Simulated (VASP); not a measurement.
Write the native input for VASP 6.6.1 that does the following.

| Property | Result |
| --- | --- |
| Task | single point |
| Functional | PBE |
| Potentials or basis | VASP PAW PBE potentials, release 64 (Mg_sv, O) |
| Cutoff | 520 eV |
| k mesh | 1 × 1 × 1, shifted |
| Occupations | fermi-dirac, width 0.01 eV |
| Spin | no spin polarisation |
| Dipole correction | no |
| Further INCAR settings | LREAL = Auto; ALGO = Normal; EDIFF = 1e-06; NBANDS = 153 |

The structure of Mg16O17 (a cell with a defect) (O interstitial hop between voids) lies in POSCAR:

```
Mg16O17
1.0
   -4.2543812300      4.2543812300      4.2543812300
    4.2543812300     -4.2543812300      4.2543812300
    4.2543812300      4.2543812300     -4.2543812300
Mg O
16 17
Direct
   -0.0092627507      0.0145645018      0.0150696575
   -0.0080274481      0.2496962618      0.7502060060
   -0.0066597600      0.4848054116      0.4852911443
   -0.0079501145      0.7496686797      0.2501885880
    0.2582053574      0.0145436707      0.7502124144
    0.2417829941      0.2490007061      0.4999745492
    0.2417281603      0.4993507060      0.2494303172
    0.2582349471      0.7497000564      0.0151248213
    0.4919971621     -0.0000624817      0.4997384352
    0.4920512467      0.2496597571      0.2502000994
    0.4920343265      0.4992629453      0.0004740389
    0.4920612228      0.7496713782      0.7501972130
    0.7425280578      0.0001206458      0.2509723741
    0.7424199785      0.2503698404      0.0006313077
    0.7258910185      0.4850259045      0.7502032595
    0.7258577318      0.7496772894      0.4852804995
   -0.0079561690     -0.0016311371      0.5014918277
   -0.0080258253      0.2496237244      0.2501372201
   -0.0078822789      0.5010439911     -0.0011042474
    0.0893477036      0.7496032217      0.7502143407
    0.2407564151     -0.0016506380      0.2475769308
    0.2407442097      0.2470677337     -0.0010987226
    0.2483890191      0.4903000906      0.7502003632
    0.2483852607      0.7496692831      0.4907233398
    0.5078477927      0.0091511049      0.0096616923
    0.4919585047      0.2498310958      0.7501968684
    0.4762380484      0.4902884875      0.4908600309
    0.4920537869      0.7496818578      0.2502430289
    0.7355585396      0.0090828473      0.7501935286
    0.7434237293      0.2523518117      0.5015111954
    0.7433496455      0.5009788660      0.2528013683
    0.7356111350      0.7496651671      0.0095556703
    0.8949757979      0.7497940605      0.7501877069
```

One way to write it, as run:

INCAR

```
SYSTEM = Mg16O17
ALGO = Normal ; EDIFF = 1E-6
ENCUT = 520 ; GGA = PE
GGA_COMPAT = .False. ; ISIF = 2
ISMEAR = -1 ; LASPH = .True.
LCHARG = .False. ; LREAL = Auto
LWAVE = .False. ; NBANDS = 153
NELM = 120 ; PREC = Accurate
SIGMA = 0.01
```

KPOINTS

```
Automatic mesh
0
Gamma
  1 1 1
  0.25 0.25 0.25
```

Potentials or basis: VASP PAW PBE potentials, release 64 (Mg_sv, O).

The run is started by

```sh
$ cat potpaw_PBE.64/Mg_sv/POTCAR potpaw_PBE.64/O/POTCAR > POTCAR
$ mpirun -np 1 vasp_std > vasp.out
```

It gave:

| Property | Result |
| --- | --- |
| Largest force | 0.227 eV/Å |
| Band gap on the k mesh | 5.40 eV |

Caveat: the k points lie up to 1.04 Å⁻¹ apart.

It took 80 s on 1 thread of Intel(R) Xeon(R) 6975P-C (Granite Rapids), on a shared host, peak memory 0.4 GiB.

A closer look at the VASP input:

A setting needs another look in the VASP run above. ENCUT = 520 eV leaves little margin over the default cutoff (ENMAX) of the Mg_sv potential. An incomplete basis shows most in the stress, where it acts as a false pressure (Pulay stress), and so also in a relaxed cell. The usual choice for stresses is about 1.3 times the largest ENMAX.

The run was repeated with this line in the INCAR, and nothing else changed:

```
ENCUT = 650
```

|  | first run | second run |
| --- | --- | --- |
| pressure (GPa) | 5.34 | 6.72 |
| gap on the k mesh (eV) | 5.40 | 5.40 |
| largest force on an atom (eV/Å) | 0.227 | 0.195 |

With the change the pressure rises by 1.38 GPa and the largest force falls by 0.032 eV/Å. As far as this setting goes, the second run's values are the better ones. The other settings and the input cell are as before, and weren't tested.

Both runs used VASP 6.6.1, the later one in a build with local bug fixes that don't change this comparison. The second took 144 s on one core of an Intel Xeon 6975P-C, on a shared host.
